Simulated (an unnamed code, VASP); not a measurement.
**MoS2: VASP beside the unnamed code**

One calculation is typed for both programs; each brings its own data sets. How far apart do they land? Of the first pair: The structure shown is the start of the unnamed-code relaxation below; VASP solves that cell, so the two are compared at the walk's first step.

Method: plane waves, with VASP 6.6.1 beside it; PBEsol, in the unnamed code.

## (1) The structure

The cell holds 3 atoms: 1 Mo and 2 S. Cell: a = 3.170 Å, b = 3.170 Å, c = 29.504 Å, α = 90.0°, β = 90.0°, γ = 120.0°. Vacuum lies along c. The height across the vacuum is the one that the program set for its solve, not the one typed.

## (2) the unnamed code: relaxation, PBEsol

The unnamed code runs on its PAW soft_1 files.

The two programs are compared at the cell with which this relaxation starts, whose forces are those of its first step.

File input.yaml:

```yaml
crystal:
  lattice:
    - [3.17, 0.0, 0.0]
    - [-1.585, 2.7453, 0.0]
    - [0.0, 0.0, 20.0]
  atoms:
    - { symbol: Mo, position: [0.0, 0.0, 0.5] }
    - { symbol: S, position: [0.333333, 0.666667, 0.5713] }
    - { symbol: S, position: [0.666667, 0.333333, 0.4287] }
  periodic: [true, true, false]
kpoints:
  mp_grid: { grid: [9, 9, 1] }
hamiltonian:
  xc: pbesol
  pseudopotentials: { kind: paw, paw: { folder: soft_1 }, xc_functional: pbe }
scf:
  occupations: { method: gaussian, width: 0.1 }
output:
  forces: true
  stress: true
  eigenvalues: true
relax:
  adjacent_minimum: "off"
  f_tol: 0.05
  max_steps: 80
  cell: { stress_2d_tol: 0.02 }
```

Started as:

```bash
$ dft run input.yaml --threads 4 --pin off --max-ram 16384MiB --backend cpu --events-out ev --progress --plain --runs-dir out
```

Numbers of over 12 decimals in the logs are rounded to 6 here.

The log of the run:

```text
Warning: crystal.periodic: the lattice vector that does not repeat stood 0.000° off the slab's normal, 20.000 Å along it as the deck builds it. The run solves the slab on a vector along the normal, 29.504 Å long, with every atom where it was (on the deck's vector they left 17.15 Å outside them, and the widest stretch free of ions among them is 1.43 Å). A fractional position that the run reports is one of the run's ce [...]
Warning: the atoms were moved onto the symmetric positions of the space group found under crystal.symmetry.tolerance 1.0e-5 (fractional; no operation is sought that the atoms, as they stand in a round, miss by more than twice it, and no atom is moved by as much as it), and the run uses the moved positions. Before a round's move an operation carried an atom to 3.17e-6 Å from where it should land, the largest such dist [...]
[...]
SCF iter   5: F=—  HF=-6669.325043 eV  |F-HF|=—  |Δ(HF+E_count)|=   6.15e-5  Δρ=6.72e-5  dr2=9.48e-6  ethr=1.43e-6  ⟨swp⟩=3.1  Hψ=361  notcnv=0
SCF iter   6: F=—  HF=-6669.324925 eV  |F-HF|=—  |Δ(HF+E_count)|=   1.18e-4  Δρ=2.96e-5  dr2=1.85e-6  ethr=3.65e-8  ⟨swp⟩=3.7  Hψ=489  notcnv=0
SCF iter   7: F=-6669.324925 eV  HF=-6669.324925 eV  |F-HF|=1.59e-7  |Δ(HF+E_count)|=   4.16e-7  Δρ=1.05e-5  dr2=2.46e-7  ethr=1.15e-9  ⟨swp⟩=9.8  Hψ=1658  notcnv=0
SCF 2 converged in 7 iterations: F = -6669.324925 eV  dr2 = 2.46e-7
relax step   2: F+E_penalty+E_count = -6669.32492473 eV  Δ(F+E_penalty+E_count) = -3.754e-1 eV  max|allowed force component| = 2.210e-1 eV/Å  Δτ_max = 0.1820 Å  P = -1.161 N/m  Ω = 250.665 Å³  energy of the carried Pulay correction = +2.932e-4 eV  fix = [c, alpha, beta]  reactions: c -0.000 N/m  (7 SCF iters, dr2 threshold 3.00e-7 eV, accepted)
[...]
relax step   3: F+E_penalty+E_count = -6669.32919443 eV  Δ(F+E_penalty+E_count) = -4.270e-3 eV  max|allowed force component| = 3.638e-2 eV/Å  Δτ_max = 0.0062 Å  P = -0.265 N/m  Ω = 248.961 Å³  energy of the carried Pulay correction = +3.764e-4 eV  fix = [c, alpha, beta]  reactions: c -0.000 N/m  (6 SCF iters, dr2 threshold 3.00e-7 eV, accepted)
[...]
relax step   4: F+E_penalty+E_count = -6669.32944443 eV  Δ(F+E_penalty+E_count) = -2.500e-4 eV  max|allowed force component| = 2.992e-3 eV/Å  Δτ_max = 0.0001 Å  P = -0.002 N/m  Ω = 248.197 Å³  energy of the carried Pulay correction = +4.138e-4 eV  fix = [c, alpha, beta]  reactions: c -0.000 N/m  (5 SCF iters, dr2 threshold 1.06e-7 eV, accepted)
[...]
relax step   5: F+E_penalty+E_count = -6669.32910748 eV  Δ(F+E_penalty+E_count) = +3.370e-4 eV  max|allowed force component| = 3.177e-3 eV/Å  Δτ_max = 0.0000 Å  P = -0.008 N/m  Ω = 248.197 Å³  fix = [c, alpha, beta]  reactions: c -0.000 N/m  stress off target by 7.96e-3 N/m on what of the cell is left free  SCF on the basis re-selected at this cell (its energy is not comparable with the rows above)  (6 SCF iters)
basis re-selected at this cell: Δ(F+E_penalty+E_count) = +3.370e-4 eV, ΔP = -0.006 N/m vs the last step (what re-selecting the basis moved, of the pressure what is left beyond the Pulay correction that the steps carried, after the strain that the cell walked since its last selection, with what the two solves' SCF thresholds leave and, on support functions, any second-order correction that the steps lacked; it is no m [...]
SCF converged after 6 iterations
Free energy (F): -6669.329107 eV
Harris-Foulkes:  -6669.329107 eV  (|F-HF|=1.82e-12)
Internal energy: -6669.324572 eV  (E = F + TS)
E sigma→0 (E₀):  -6669.326840 eV
Entropy (-TS):   -0.004536 eV (-1.512 meV/atom)
Fermi energy:    -5.167228 eV
--- Per-component energies (eV) ---
  E_band       = -577.016367
  E_kinetic    = 634.222202
  E_local      = -44834.732972  (includes V_loc(G=0)·N_el)
  E_nonlocal   = 219.421927
  E_hartree    = 21984.285039
  E_xc         = -351.379451
  E_vxc        = -384.566320  (∫ρ·V_xc dr)
  E_paw        = -4338.694619  (= ΣΔE_a)
  E_vpaw       = -179.931380  (= ΣTr[D̂ρ^β])
  E_aug_tail   = 0.000042  (compensation charges beyond the density's cutoff)
  E_ewald      = 20017.220061
  E_core_change = 0.333199  (= ΣΔE_core)
  E_smearing   = -0.004536  (= −TS)
  E_closure    = 0.000000  (closes the sum)
  Σ components = -6669.329107   (vs F -6669.329107, Δ=0.00e0)
--- Forces (eV/Å), atoms counted from 1 ---
  atom   1  Mo     0.00000000     0.00000000     0.00000000
  atom   2  S      0.00000000     0.00000000     0.00317658
  atom   3  S     -0.00000000    -0.00000000    -0.00317658
  max |Σ_I F_I| component: 2.08e-17 eV/Å
--- 2D stress c σ (N/m, compression-positive) ---
       -0.007959       0.000000      -0.000000
        0.000000      -0.007959       0.000000
       -0.000000       0.000000      -0.000000
  P = ½ c Tr σ = -0.0080 N/m
--- Band table (eV; the first three rows and the last of 12) ---
  k-point 0: bands = ["-66.7496", "-40.8781", "-40.7045", "-40.7045", "-20.1791", "-19.0148", "-11.7152", "-8.8656", "-8.8656", "-8.2747", "-6.2898", "-5.9705", "-5.9705", "-5.0989", "-5.0989", "-1.7796", "-1.7796"]
  k-point 1: bands = ["-66.7438", "-40.8672", "-40.7596", "-40.7170", "-19.9717", "-18.9397", "-11.4497", "-9.6360", "-8.7531", "-7.7547", "-6.9927", "-6.5187", "-6.2457", "-4.9106", "-4.6018", "-2.3727", "-1.8723"]
  k-point 2: bands = ["-66.7291", "-40.8973", "-40.8392", "-40.7485", "-19.4058", "-18.7311", "-10.8658", "-10.3004", "-9.0233", "-8.6493", "-7.4286", "-6.9459", "-6.5497", "-4.6823", "-4.2130", "-2.6387", "-1.8785"]
  k-point 11: bands = ["-66.6936", "-41.0230", "-41.0230", "-40.7723", "-17.8399", "-17.8399", "-10.9370", "-10.9370", "-10.7397", "-9.0541", "-9.0541", "-9.0276", "-4.6714", "-4.6714", "-4.0415", "-1.7690", "-1.7690"]
--- Relaxed structure (4 steps of the walk, 4 accepted, 1 SCFs on fresh bases) ---
  F+E_penalty+E_count = -6669.32910748 eV   max|allowed force component| = 3.177e-3 eV/Å   (the final SCF, on the basis selected at the relaxed cell)
  cell:  # Å, volume = 248.1972 Å³
    - [3.116683, 0.0, 0]
    - [-1.558342, 2.699127, 0]
    - [0, 0, 29.504]
  atoms:
    - { symbol: Mo, position: [0, 0, 0.338937] }
    - { symbol: S, position: [0.333333, 0.666667, 0.393233] }
    - { symbol: S, position: [0.666667, 0.333333, 0.284641] }
```

Wall time 6.5 s (4 threads of Arm Neoverse V2, shared host); peak memory 0.51 GiB.

## (3) VASP: single point, PBEsol, start cell

The same cell, functional, mesh and smearing now go to VASP, with its own data sets.

Lines of VASP's logs that name or quote its potential files are left out.

File INCAR:

```
SYSTEM = MoS2
PREC = Accurate
ENCUT = 400
EDIFF = 1E-06
NELM = 120
ISMEAR = 0
SIGMA = 0.1
LREAL = .FALSE.
ALGO = Normal
GGA = PS
NBANDS = 19
LASPH = .TRUE.
LORBIT = 11
LWAVE = .FALSE.
LCHARG = .FALSE.
ISIF = 2
LDIPOL = .TRUE.
IDIPOL = 3
DIPOL = 0.5 0.5 0.339
LVHAR = .TRUE.
GGA_COMPAT = .FALSE.
NELMDL = -8
KPAR = 2
```

File POSCAR:

```
MoS2
1.0
    3.1700000000      0.0000000000      0.0000000000
   -1.5850000000      2.7453000000      0.0000000000
    0.0000000000      0.0000000000     29.5040000000
Mo S
1 2
Direct
    0.0000000000      0.0000000000      0.3389370933
    0.3333333333      0.6666666667      0.3872695228
    0.6666666667      0.3333333333      0.2906046638
```

File KPOINTS:

```
Automatic mesh
0
Gamma
9 9 1
0 0 0
```

Potentials, in the order of the species: Mo_sv and S (PBE family, release 64).

Started as:

```bash
$ mpirun -np 2 vasp_std
```

The log of the run:

```text
[banner, memory and clock lines left out]
running    2 mpi-ranks, on    1 nodes
 distrk:  each k-point on    1 cores,    2 groups
 distr:  one band on    1 cores,    1 groups

 POSCAR found type information on POSCAR MoS
 POSCAR found :  2 types and       3 ions
|                                                                             |
|               ----> ADVICE to this user running VASP <----                  |
|                                                                             |
|     You enforced a specific xc type in the INCAR file but a different       |
|     [... a line on the potential file left out ...]
|     I HOPE YOU KNOW WHAT YOU ARE DOING!                                     |
|                                                                             |

 LDA part: xc-table for (Slater+PW92), standard interpolation
 POSCAR, INCAR and KPOINTS ok, starting setup
 FFT: planning ... GRIDC
 FFT: planning ... GRID_SOFT
 FFT: planning ... GRID
 WAVECAR not read
 entering main loop
       N       E                     dE             d eps       ncg     rms          rms(c)
DAV:   1     0.133648202132E+03    0.13365E+03   -0.11814E+04   648   0.837E+02
DAV:   2    -0.116489557851E+02   -0.14530E+03   -0.14242E+03   638   0.201E+02
DAV:   3    -0.234915199616E+02   -0.11843E+02   -0.11770E+02   607   0.534E+01
DAV:   4    -0.236415209161E+02   -0.15000E+00   -0.14847E+00   656   0.667E+00
DAV:   5    -0.236442959577E+02   -0.27750E-02   -0.27738E-02   603   0.874E-01
DAV:   6    -0.236443797412E+02   -0.83783E-04   -0.83780E-04   653   0.139E-01
DAV:   7    -0.236443834542E+02   -0.37130E-05   -0.37128E-05   622   0.253E-02
DAV:   8    -0.236443836454E+02   -0.19125E-06   -0.19139E-06   581   0.527E-03    0.303E+01
DAV:   9    -0.225076041984E+02    0.11368E+01   -0.10088E+01   476   0.197E+01    0.107E+01
DAV:  10    -0.223992561804E+02    0.10835E+00   -0.47798E+00   497   0.126E+01    0.717E+00
DAV:  11    -0.221969548373E+02    0.20230E+00   -0.10928E+00   497   0.627E+00    0.170E+00
DAV:  12    -0.221977311465E+02   -0.77631E-03   -0.38218E-02   553   0.119E+00    0.792E-01
DAV:  13    -0.221948385042E+02    0.28926E-02   -0.11178E-02   528   0.677E-01    0.158E-01
DAV:  14    -0.221946589806E+02    0.17952E-03   -0.56629E-04   590   0.144E-01    0.588E-02
[...]
DAV:  19    -0.221951205409E+02   -0.71137E-04   -0.40113E-06   565   0.842E-03    0.268E-03
DAV:  20    -0.221951665957E+02   -0.46055E-04   -0.30148E-06   486   0.702E-03    0.258E-03
DAV:  21    -0.221951905603E+02   -0.23965E-04   -0.97187E-07   459   0.369E-03    0.126E-03
DAV:  22    -0.221952077367E+02   -0.17176E-04   -0.75169E-07   455   0.247E-03    0.112E-03
DAV:  23    -0.221952143346E+02   -0.65979E-05   -0.13831E-07   412   0.130E-03    0.471E-04
DAV:  24    -0.221952224831E+02   -0.81485E-05   -0.33551E-07   423   0.138E-03    0.300E-04
DAV:  25    -0.221952244851E+02   -0.20020E-05   -0.33336E-08   407   0.637E-04    0.371E-04
DAV:  26    -0.221952254359E+02   -0.95079E-06   -0.17552E-08   375   0.557E-04
   1 F= -.22195225E+02 E0= -.22195017E+02  d E =-.416841E-03
```

Parts of OUTCAR (step 3):

```text
ion  position               nearest neighbor table
   1  0.000  0.000  0.339-   3 2.32   2 2.32   3 2.32   2 2.32   3 2.32   2 2.32
   2  0.333  0.667  0.387-   1 2.32   1 2.32   1 2.32
   3  0.667  0.333  0.291-   1 2.32   1 2.32   1 2.32

  LATTYP: Found a hexagonal cell.
 ALAT       =     3.1700000000
 C/A-ratio  =     9.3072555205

 Subroutine GETGRP returns: Found 12 space group operations
 (whereof  6 operations were pure point group operations)

The static configuration has the point symmetry C_3v.
 The point group associated with its full space group is D_3d.

 Found     12 irreducible k-points:

   k-points           NKPTS =     12   k-points in BZ     NKDIM =     12   number of bands    NBANDS=     19

   dimension x,y,z NGX =    24 NGY =   24 NGZ =  192
   dimension x,y,z NGXF=    48 NGYF=   48 NGZF=  384

   ENCUT  =  400.0 eV  29.40 Ry    5.42 a.u.   5.17  5.17 48.11*2*pi/ulx,y,z

   NELECT =      26.0000    total number of electrons

 k-points in reciprocal lattice and weights: Automatic mesh
   0.00000000  0.00000000  0.00000000       0.012
   0.11111111 -0.00000000  0.00000000       0.074
   0.22222222  0.00000000  0.00000000       0.074
   0.33333333 -0.00000000  0.00000000       0.074
   0.44444444  0.00000000  0.00000000       0.074
   0.11111111  0.11111111  0.00000000       0.074
   0.22222222  0.11111111  0.00000000       0.148
   0.33333333  0.11111111  0.00000000       0.148
   0.44444444  0.11111111  0.00000000       0.074
   0.22222222  0.22222222  0.00000000       0.074
   0.33333333  0.22222222  0.00000000       0.148
   0.33333333  0.33333333  0.00000000       0.025

 dipolmoment           0.000000      0.000000      0.000001 electrons x Angstroem

 average (electrostatic) potential at core
       1 -84.5363       2 -94.6058       3 -94.6058

 E-fermi :  -2.3892

 k-point     1 :       0.0000    0.0000    0.0000
  band No.  band energies     occupation
    ...
     11      -3.7000      2.00000
     12      -3.7000      2.00000
     13      -2.8884      2.00000
     14      -2.8884      2.00000
     15      -2.7950      2.00000
     16       1.5331      0.00000
     17       1.5331      0.00000
     18       2.1927      0.00000
     19       2.2788      0.00000

 k-point     2 :       0.1111   -0.0000    0.0000
  band No.  band energies     occupation
    ...
      9      -7.2076      2.00000
     10      -4.9427      2.00000
     11      -4.6481      2.00000
     12      -4.3441      2.00000
     13      -3.1866      2.00000
     14      -2.2135      0.01298
     15      -2.1461      0.00058
     16       0.8166      0.00000
     17       1.3701      0.00000
     18       2.5020      0.00000
    ...

 k-point     3 :       0.2222    0.0000    0.0000
  band No.  band energies     occupation
    ...
      9      -7.0035      2.00000
     10      -6.6656      2.00000
     11      -4.8637      2.00000
     12      -4.4350      2.00000
     13      -3.6147      2.00000
     14      -1.6378      0.00000
     15      -1.6054      0.00000
     16       0.4028      0.00000
     17       1.2824      0.00000
     18       3.2209      0.00000
    ...

  Total        3.7932405      3.7932390      7.3333766      0.0000000      0.0000000      0.0000000
  in kB       23.6696038     23.6695947     45.7598507      0.0000000      0.0000000      0.0000000
  external PRESSURE =      31.0330164 kB  Pullay stress =       0.0000000 kB

  energy-cutoff  :      400.00
  volume of cell :      256.76
      direct lattice vectors                 reciprocal lattice vectors
     3.170000000  0.000000000  0.000000000     0.315457413  0.182129458  0.000000000
    -1.585000000  2.745300000  0.000000000     0.000000000  0.364258915  0.000000000
     0.000000000  0.000000000 29.504000000     0.000000000  0.000000000  0.033893709

 POSITION                                       TOTAL-FORCE (eV/Angst)
 -----------------------------------------------------------------------------------
      0.00000      0.00000     10.00000        -0.000000      0.000000     -0.000000
     -0.00000      1.83020     11.42600         0.000000     -0.000000      2.610812
      1.58500      0.91510      8.57400        -0.000000      0.000000     -2.610812
 -----------------------------------------------------------------------------------
    total drift:                                0.000000     -0.000000      0.000071

  FREE ENERGIE OF THE ION-ELECTRON SYSTEM (eV)
  ---------------------------------------------------
  free  energy   TOTEN  =       -22.1952254359 eV

  energy  without entropy=      -22.1948085950  energy(sigma->0) =      -22.19501702

 vacuum level on the upper side and lower side of the slab         2.650         2.650

 total charge
# of ion       s       p       d       tot
------------------------------------------
    1        2.339   6.273   4.094  12.706
    2        1.358   2.373   0.000   3.731
    3        1.358   2.373   0.000   3.731
--------------------------------------------------
tot          5.056  11.018   4.094  20.168

[... 3 further parts left out ...]
```

This run has no spin polarisation, so a moment on Mo, if there is one, isn't seen. The PAW data sets were made with PBE, which is usual practice but a small mismatch for other functionals.

## (4) Comparison

Known differences besides the potentials themselves: the unnamed code cuts the interaction across the vacuum, VASP repeats the sheet with a dipole correction (LDIPOL); the unnamed code makes its cores anew for this functional, VASP keeps those of its PBE data sets; the unnamed code takes its cutoff from its data sets, VASP runs at 400 eV. Total energies have different zeros and are not compared.

Forces (eV/Å; atoms numbered as in POSCAR):

```tsv
atom	unnamed code x, y, z	VASP x, y, z
Mo1	0.000, 0.000, 0.000	0.000, 0.000, 0.000
S2	0.000, 0.000, 2.606	0.000, 0.000, 2.611
S3	0.000, 0.000, -2.606	0.000, 0.000, -2.611
```

The forces differ by 2.4 meV/Å r.m.s., which is 0.2 % of the r.m.s. force of 1.231 eV/Å (both taken over all components). Where the cell holds vacuum, a pressure given here is an average over it and none of the material.

## (5) the unnamed code: zone-centre phonons, PBEsol, pair 2

Second derivatives magnify differences that forces hide, and they need a tight electronic threshold.

The cell is taken from a series of runs on this material, whose earlier steps may have relaxed, scaled, displaced or heated it; both programs get it as it stands.

File input.yaml:

```yaml
crystal:
  lattice:
    - [3.0186784053, 0.0, 0.0]
    - [-1.5093392026, 2.6142521848, 0.0]
    - [0.0, 0.0, 29.504]
  atoms:
    - { symbol: Mo, position: [0.0, 0.0, 0.3389370933] }
    - { symbol: S, position: [0.3333333333, 0.6666666667, 0.3948655173] }
    - { symbol: S, position: [0.6666666667, 0.3333333333, 0.2830086693] }
  periodic: [true, true, false]
kpoints:
  mp_grid: { grid: [15, 15, 1] }
hamiltonian:
  xc: pbesol
  pseudopotentials: { kind: paw, paw: { folder: soft_1 }, xc_functional: pbe }
scf:
  occupations: { method: methfessel_paxton, width: 0.2 }
output:
  eigenvalues: true
phonons:
  method: dfpt
```

Started as:

```bash
$ dft run input.yaml --threads 4 --pin off --max-ram 16384MiB --backend cpu --events-out ev --progress --plain --runs-dir out
```

The log of the run:

```text
[...]
ASR residual: 9.862e-5 → 0.000e0 eV/Å²; symmetrization residual: 1.391e-5 eV/Å²
  The last average, over the group as it would stand without the narrowing to the FFT grids, took up to 1.655e-6 eV/Å² of the zone centre's force constants
  ASR residual per site (eV/Å²): 9.86e-5 6.55e-5 6.41e-5
  Γ frequencies (cm⁻¹): 0.00 0.00 0.00 268.77 268.77 269.21 269.21 388.29 403.12
  non-analytic LO–TO correction: not included (Born effective charges unavailable; polar crystals: no LO–TO splitting at Γ)
[key lines of the parts left out:]
SCF converged after 11 iterations
Free energy (F): -6669.261908 eV
Fermi energy:    -5.129960 eV
```

Wall time 53 s (4 threads of Arm Neoverse V2, shared host); peak memory 1.2 GiB.

(Part 1 of 2 ends here.)

[Lines on the potential files, build, host, timing and source positions are cut from VASP's logs without a mark.]

[Logs are printed without paths, hosts, clocks, repeated set-up lines and the standing remarks that a program may print on its own settings, such as how far it seeks lower states.]

[Hosts, paths, dates, database ids (printed as entryN), source tags and the programs' standing remarks are cut or masked in the printed files.]

[VASP runs that did not converge can be left out without a line of their own.]
